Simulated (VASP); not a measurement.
# AlNi (NiAl (Pm-3m)) (Pm-3m) in VASP: a series of runs, part 2 of 2

VASP 6.6.1. The steps go on from the part before.

### 3 Relaxation of cell and atoms, PBE

This run uses another cell than the first one, of 11.69 Å³/atom, 0.864 times its volume.

File INCAR:

```
SYSTEM = AlNi
PREC = Accurate
ENCUT = 600
EDIFF = 1E-7
ISMEAR = -1
SIGMA = 1.0
LREAL = .False.
LASPH = .True.
NELM = 120
ALGO = Normal
ISIF = 3
LWAVE = .False.
LCHARG = .False.
GGA = PE
IBRION = 2
NSW = 80
EDIFFG = -0.005
GGA_COMPAT = .False.
NELMIN = 4
```

File KPOINTS:

```
Automatic mesh
0
Gamma
  13 13 13
  0 0 0
```

File POSCAR:

```
AlNi
1.0
    2.8597113000      0.0000000000      0.0000000000
    0.0000000000      2.8597113000      0.0000000000
    0.0000000000      0.0000000000      2.8597113000
Al Ni
1 1
Direct
    0.5000000000      0.5000000000      0.5000000000
    0.0000000000      0.0000000000      0.0000000000
```

Potentials or basis: VASP PAW PBE potentials, release 64 (Al, Ni).

On the command line:

```bash
$ cat potpaw_PBE.64/Al/POTCAR potpaw_PBE.64/Ni/POTCAR > POTCAR
$ mpirun -np 1 vasp_std > vasp.out
```

OUTCAR:

```text
SYSTEM = AlNi
   PREC = Accurate
   ENCUT = 600
   EDIFF = 1E-7
   ISMEAR = -1
   LREAL = .False.
   LASPH = .True.
   NELM = 120
   ISIF = 3
   GGA = PE
   IBRION = 2
   NSW = 80
   EDIFFG = -0.005
   NELMIN = 4

 ion  position               nearest neighbor table
   1  0.500  0.500  0.500-   2 2.48   2 2.48   2 2.48   2 2.48   2 2.48   2 2.48   2 2.48   2 2.48

   2  0.000  0.000  0.000-   1 2.48   1 2.48   1 2.48   1 2.48   1 2.48   1 2.48   1 2.48   1 2.48

  LATTYP: Found a simple cubic cell.
 ALAT       =     2.8597113000

  Lattice vectors:

 A1 = (   2.8597113000,   0.0000000000,   0.0000000000)
 A2 = (   0.0000000000,   2.8597113000,   0.0000000000)
 A3 = (   0.0000000000,   0.0000000000,   2.8597113000)

Analysis of symmetry for initial positions (statically):
=====================================================================
 Subroutine PRICEL returns:
 Original cell was already a primitive cell.

 Routine SETGRP: Setting up the symmetry group for a
 simple cubic supercell.

 Subroutine GETGRP returns: Found 48 space group operations
 (whereof 48 operations were pure point group operations)
 out of a pool of 48 trial point group operations.

The static configuration has the point symmetry O_h .

Analysis of symmetry for dynamics (positions and initial velocities):
=====================================================================
 Subroutine PRICEL returns:
 Original cell was already a primitive cell.

 Routine SETGRP: Setting up the symmetry group for a
 simple cubic supercell.

 Subroutine GETGRP returns: Found 48 space group operations
 (whereof 48 operations were pure point group operations)
 out of a pool of 48 trial point group operations.

The dynamic configuration has the point symmetry O_h .

 Subroutine INISYM returns: Found 48 space group operations
 (whereof 48 operations are pure point group operations),
 and found     1 'primitive' translations

----------------------------------------------------------------------------------------

                                     Primitive cell

  volume of cell :      23.3866

  direct lattice vectors                    reciprocal lattice vectors
     2.859711300  0.000000000  0.000000000     0.349685648  0.000000000  0.000000000
     0.000000000  2.859711300  0.000000000     0.000000000  0.349685648  0.000000000
     0.000000000  0.000000000  2.859711300     0.000000000  0.000000000  0.349685648

  length of vectors
     2.859711300  2.859711300  2.859711300     0.349685648  0.349685648  0.349685648

  position of ions in fractional coordinates (direct lattice)
     0.500000000  0.500000000  0.500000000
     0.000000000  0.000000000  0.000000000

  ion indices of the primitive-cell ions
   primitive index   ion index
                 1           1
                 2           2

----------------------------------------------------------------------------------------

 KPOINTS: Automatic mesh

Automatic generation of k-mesh.
 Grid dimensions read from file:
 generate k-points for:   13   13   13

 Generating k-lattice:

  Cartesian coordinates                     Fractional coordinates (reciprocal lattice)
     0.026898896  0.000000000  0.000000000     0.076923077  0.000000000  0.000000000
     0.000000000  0.026898896  0.000000000     0.000000000  0.076923077  0.000000000
     0.000000000  0.000000000  0.026898896     0.000000000  0.000000000  0.076923077

  Length of vectors
     0.026898896  0.026898896  0.026898896

  Shift w.r.t. Gamma in fractional coordinates (k-lattice)
     0.000000000  0.000000000  0.000000000

 Subroutine IBZKPT returns following result:
 ===========================================

 Found     84 irreducible k-points:

 Following reciprocal coordinates:
            Coordinates               Weight
  0.000000  0.000000  0.000000      1.000000
  0.076923  0.000000  0.000000      6.000000
  0.153846  0.000000  0.000000      6.000000
  0.230769  0.000000  0.000000      6.000000
  0.307692  0.000000  0.000000      6.000000
  0.384615  0.000000  0.000000      6.000000
[... 16 lines left out ...]
  0.307692  0.307692  0.000000     12.000000
  0.384615  0.307692  0.000000     24.000000
 [... further k-points ...]
   k-points           NKPTS =     84   k-points in BZ     NKDIM =     84   number of bands    NBANDS=     10
   number of dos      NEDOS =    301   number of ions     NIONS =      2
   total plane-waves  NPLWV =  13824
   dimension x,y,z NGX =    24 NGY =   24 NGZ =   24
   dimension x,y,z NGXF=    48 NGYF=   48 NGZF=   48
   ions per type =               1   1
   NGX,Y,Z   is equivalent  to a cutoff of  13.95, 13.95, 13.95 a.u.
   NGXF,Y,Z  is equivalent  to a cutoff of  27.90, 27.90, 27.90 a.u.
 SYSTEM =  AlNi
   PREC   = accura    normal or accurate (medium, high low for compatibility)
   ISTART =      0    job   : 0-new  1-cont  2-samecut
   ICHARG =      2    charge: 1-file 2-atom 10-const
   ISPIN  =      1    spin polarized calculation?
   LNONCOLLINEAR =      F non collinear calculations
   LSORBIT =      F    spin-orbit coupling
   LASPH  =      T    aspherical Exc in radial PAW
   ENCUT  =  600.0 eV  44.10 Ry    6.64 a.u.   5.71  5.71  5.71*2*pi/ulx,y,z
   NELM   =    120;   NELMIN=  4; NELMDL= -5     # of ELM steps
   EDIFF  = 0.1E-06   stopping-criterion for ELM
   LREAL  =      F    real-space projection
   EDIFFG = -.5E-02   stopping-criterion for IOM
   NSW    =     80    number of steps for IOM
   IBRION =      2    ionic relax: 0-MD 1-quasi-New 2-CG
   NFREE  =      1    steps in history (QN), initial steepest desc. (CG)
   ISIF   =      3    stress and relaxation
   ISYM   =      2    0-nonsym 1-usesym 2-fastsym
   POTIM  = 0.5000    time-step for ionic-motion
   TEBEG  =    0.0;   TEEND  =   0.0 temperature during run
   PSTRESS=    0.0 pullay stress
   NELECT =      13.0000    total number of electrons
   NUPDOWN=      -1.0000    fix difference up-down
   EMIN   =  10.00;   EMAX   =-10.00  energy-range for DOS
   EFERMI =   0.00;   METHOD = LEGACY
   ISMEAR =    -1;   SIGMA  =   1.00  broadening in eV -4-tet -1-fermi 0-gaus
   EFERMI_NEDOS =   21; number of points for ismear=-14 and -15
   IALGO  =     38    algorithm
   IMIX   =      4    mixing-type and parameters
     AMIX     =   0.40;   BMIX     =  1.00
     AMIX_MAG =   1.60;   BMIX_MAG =  1.00
  volume/ion in A,a.u.               =      11.69        78.91
  Fermi-wavevector in a.u.,A,eV,Ry     =   1.346068  2.543700 24.652394  1.811900
  Thomas-Fermi vector in A             =   2.473930
   LORBIT       =      0    0 simple, 1 ext, 2 COOP (PROOUT), +10 PAW based schemes
   GGA     = PE    functional components
   LHFCALC =     F    Hartree Fock is set to
   AEXX    =    0.0000 exact exchange contribution
   IVDW    =     0    specifies the selected vdW correction
   LEPSILON=     F    determine dielectric tensor
   LRPA    =     F    only Hartree local field effects (RPA)
 conjugate gradient relaxation of ions
 non-spin polarized calculation
  energy-cutoff  :      600.00
  volume of cell :       23.39
 maximum number of plane-waves:       800
 NGX is ok and might be reduce to    24

--------------------------------------- Ionic step        1  -------------------------------------------

 number of electron      13.0000010 magnetization

 Free energy of the ion-electron system (eV)
  ---------------------------------------------------
  ext. energy  EPLUGINS =         0.00000000
  ---------------------------------------------------
  free energy    TOTEN  =       -12.05208421 eV

  energy without entropy =       -8.74389318  energy(sigma->0) =      -10.39798869

 E-fermi :  10.8521     XC(G=0): -12.1755

 val. band max:       10.7219016420   @ k =   0.4615   0.4615   0.3846
 cond. band min:      10.8777215091   @ k =   0.3077   0.3077   0.1538
 fundamental gap:      0.1558198671
 Fermi energy:        10.8520895562

 k-point     1 :       0.0000    0.0000    0.0000
  band No.  band energies     occupation
      1      -0.9640      1.99999
      2       6.6627      1.97014
      3       6.6627      1.97014
      4       8.3207      1.85262
      5       8.3207      1.85262
      6       8.3207      1.85262
      7      15.9402      0.01226
      8      15.9402      0.01226
      9      15.9402      0.01226
     10      18.4718      0.00098
[... 440 lines left out ...]
  energy  without entropy=       -8.3218615334  energy(sigma->0) =      -10.28274792

--------------------------------------- Ionic step        5  -------------------------------------------

 number of electron      12.9999994 magnetization

 Free energy of the ion-electron system (eV)
  ---------------------------------------------------
  ext. energy  EPLUGINS =         0.00000000
  ---------------------------------------------------
  free energy    TOTEN  =       -12.24365276 eV

  energy without entropy =       -8.32859652  energy(sigma->0) =      -10.28612464

 E-fermi :   9.0063     XC(G=0): -11.4888

 val. band max:        8.9520533310   @ k =   0.3077   0.2308   0.1538
 cond. band min:       9.0959795652   @ k =   0.3846   0.3077   0.3077
 fundamental gap:      0.1439262342
 Fermi energy:         9.0062531916

 k-point     1 :       0.0000    0.0000    0.0000
  band No.  band energies     occupation
      1      -1.7687      1.99996
      2       5.3747      1.94842
      3       5.3747      1.94842
      4       6.6540      1.82623
      5       6.6540      1.82623
      6       6.6540      1.82623
      7      13.5099      0.02190
      8      13.5099      0.02190
      9      13.5099      0.02190
     10      16.1640      0.00156
[... 328 lines left out ...]
  FREE ENERGIE OF THE ION-ELECTRON SYSTEM (eV)
  ---------------------------------------------------
  free  energy   TOTEN  =       -12.2436527640 eV

  energy  without entropy=       -8.3285965230  energy(sigma->0) =      -10.28612464

 reached required accuracy - stopping structural energy minimisation
```

OSZICAR:

```text
N       E                     dE             d eps       ncg     rms          rms(c)
DAV:   1     0.423104690220E+02    0.42310E+02   -0.64017E+03  1720   0.156E+03
DAV:   2    -0.124462190306E+02   -0.54757E+02   -0.51782E+02  1688   0.221E+02
DAV:   3    -0.139842863119E+02   -0.15381E+01   -0.14934E+01  1990   0.466E+01
[... 49 lines left out ...]
DAV:   3    -0.122436654274E+02    0.16555E-02   -0.99827E-03  1886   0.185E+00    0.329E-02
DAV:   4    -0.122436536138E+02    0.11814E-04   -0.69620E-05  1718   0.787E-02    0.780E-03
DAV:   5    -0.122436529986E+02    0.61519E-06   -0.37938E-06  2506   0.311E-02    0.218E-03
DAV:   6    -0.122436528228E+02    0.17581E-06   -0.17353E-07  1024   0.508E-03    0.695E-04
DAV:   7    -0.122436527640E+02    0.58824E-07   -0.25420E-08   840   0.205E-03
   5 F= -.12243653E+02 E0= -.10286125E+02  d E =-.184624E-04
```

Wall time 84 s (1 thread of Intel Xeon 8259CL, shared host); peak memory 0.16 GiB.

What came out:

```yaml
Free_energy: -12.2437 eV
Relaxed_volume: 13.53 Å³/atom
Relaxed_cell: a = 3.003 Å, b = 3.003 Å, c = 3.003 Å, α = 90.00°, β = 90.00°, γ = 90.00°
Space_group_after_relaxing_to_0.05_Å: Pm-3m (No. 221)
Energy_gained_by_relaxing: 95.8 meV/atom
Ionic_steps: 5
Pressure_after_relaxing: 0.0 GPa
```

Step by step:
```tsv
step	energy change (eV)	largest force (eV/Å)	pressure (GPa)	volume (Å³)
1	0.0000	0.0000	19.31	23.39
2	-0.1725	0.0000	-4.05	28.49
3	-0.1916	0.0000	0.09	27.04
4	-0.1916	0.0000	-0.13	27.11
5	-0.1916	0.0000	0.01	27.07
```

Final structure:
```
Al Ni
1.0
     3.00257    0.00000    0.00000
     0.00000    3.00257    0.00000
     0.00000    0.00000    3.00257
Al Ni
1 1
Direct
  0.50000 0.50000 0.50000
  0.00000 0.00000 0.00000
```

Levels at points of the mesh, in eV from the Fermi level:
```csv
k point,band 4,band 5,band 6,band 7,band 8,band 9,band 10
"(0.00, 0.00, 0.00)",-2.35,-2.35,-2.35,4.50,4.50,4.50,7.16
```

Caveat: the volume moved by over 15 % at a fixed basis, so the end points are rough.

### 4 Single point, PBE

This run uses another cell than the first one: it holds 16 atoms, not 2.

File INCAR:

```
PREC = Accurate
ENCUT = 600
EDIFF = 1E-6
ISMEAR = -1
SIGMA = 1.0
LREAL = F
LASPH = T
NELM = 120
ALGO = Normal
ISIF = 2
LWAVE = F
LCHARG = F
GGA = PE
NBANDS = 66
GGA_COMPAT = F
```

File KPOINTS:

```
regular mesh
0
Gamma
  3 3 3
```

File POSCAR:

```
AlNi
1.0
    6.0055147444      0.0000000000      0.0000000000
    0.0000000000      6.0055147444      0.0000000000
    0.0000000000      0.0000000000      6.0055147444
Al Ni
8 8
Direct
    0.2500000000      0.2500000000      0.2500000000
    0.2500000000      0.2500000000      0.7500000000
    0.2500000000      0.7500000000      0.2500000000
    0.2500000000      0.7500000000      0.7500000000
    0.7500000000      0.2500000000      0.2500000000
    0.7500000000      0.2500000000      0.7500000000
    0.7500000000      0.7500000000      0.2500000000
    0.7500000000      0.7500000000      0.7500000000
    0.0000000000      0.0000000000      0.0000000000
    0.0000000000      0.0000000000      0.5000000000
    0.0000000000      0.5000000000      0.0000000000
    0.0000000000      0.5000000000      0.5000000000
    0.5000000000      0.0000000000      0.0000000000
    0.5000000000      0.0000000000      0.5000000000
    0.5000000000      0.5000000000      0.0000000000
    0.5000000000      0.5000000000      0.5000000000
```

On the command line:

```bash
$ cat potpaw_PBE.64/Al/POTCAR potpaw_PBE.64/Ni/POTCAR > POTCAR
$ mpirun -np 1 vasp_std > vasp.out
```

It took 3.5 min on 1 thread of Intel Xeon 8259CL, shared host; peak memory 0.33 GiB.

The run converged. Its results:

* Free energy: -97.8631 eV
* Pressure: -0.4 GPa
* Band gap on the k mesh: zero (band 52 reaches 8.70 eV, above the bottom of band 53 at 7.42 eV)

Levels at points of the mesh, in eV from the Fermi level:
```csv
k point,band 52,band 53,band 54,band 55,band 56,band 57
"(0.00, 0.00, 0.00)",-1.61,-1.61,0.47,0.47,0.47,1.10
```

### 5 Overview

```tsv
task	cell	k mesh	gap on the mesh (eV)	pressure (GPa)
single point	a = 3.003 Å, 2 atoms	13 × 13 × 13	none	0.0
relaxation of cell and atoms	relaxed from a = 2.860 Å, 2 atoms	13 × 13 × 13	none	0.0
single point	a = 6.006 Å, 16 atoms	3 × 3 × 3	none	-0.4
```

Alike in all rows: level PBE; potentials or basis VASP PAW PBE potentials, release 64 (Al, Ni); no spin polarisation; cutoff (eV) 600; smearing fermi-dirac 1 eV.

Caveats: the volume moved by over 15 % at a fixed basis, so the end points are rough (some runs).

Total energies depend on the potentials used, so only differences within one code and one set of settings carry meaning.

Checking the settings:

The output of one of the VASP runs behind these results (AlNi, PBE, 3×3×3 mesh) holds a warning:

```
Your highest band is occupied at some k-points! Unless you are
performing a calculation for an insulator or semiconductor, without
unoccupied bands, you have included TOO FEW BANDS!! Please increase
the parameter NBANDS in file INCAR to ensure that the highest band
is unoccupied at all k-points. It is always recommended to include
a few unoccupied bands to accelerate the convergence of
molecular-dynamics runs (even for insulators or semiconductors),
since the presence of unoccupied bands improves wavefunction
prediction and helps to suppress 'band-crossings'.
```

With 66 bands the highest one wasn't always empty. A run without an empty band can't tell whether further states should be occupied, and if they should, its results are off.

So the calculation was run again with this line in the INCAR, and nothing else changed:

```
NBANDS = 93
```

The warning no longer appears.

|  | first run | second run |
| --- | --- | --- |
| energy per atom, σ → 0 (eV) | -5.1604 | -5.1429 |
| pressure (GPa) | -0.41 | 0.02 |

With the change the energy per atom rises by 0.0175 eV and the pressure rises by 0.43 GPa. As far as this setting goes, the second run's values are the better ones. The other settings and the input cell are as before, and weren't tested.

Both runs used VASP 6.6.1, the later one in a build with local bug fixes that don't change this comparison. The second took 138 s on one core of an Intel Xeon Platinum 8375C, on a shared host.
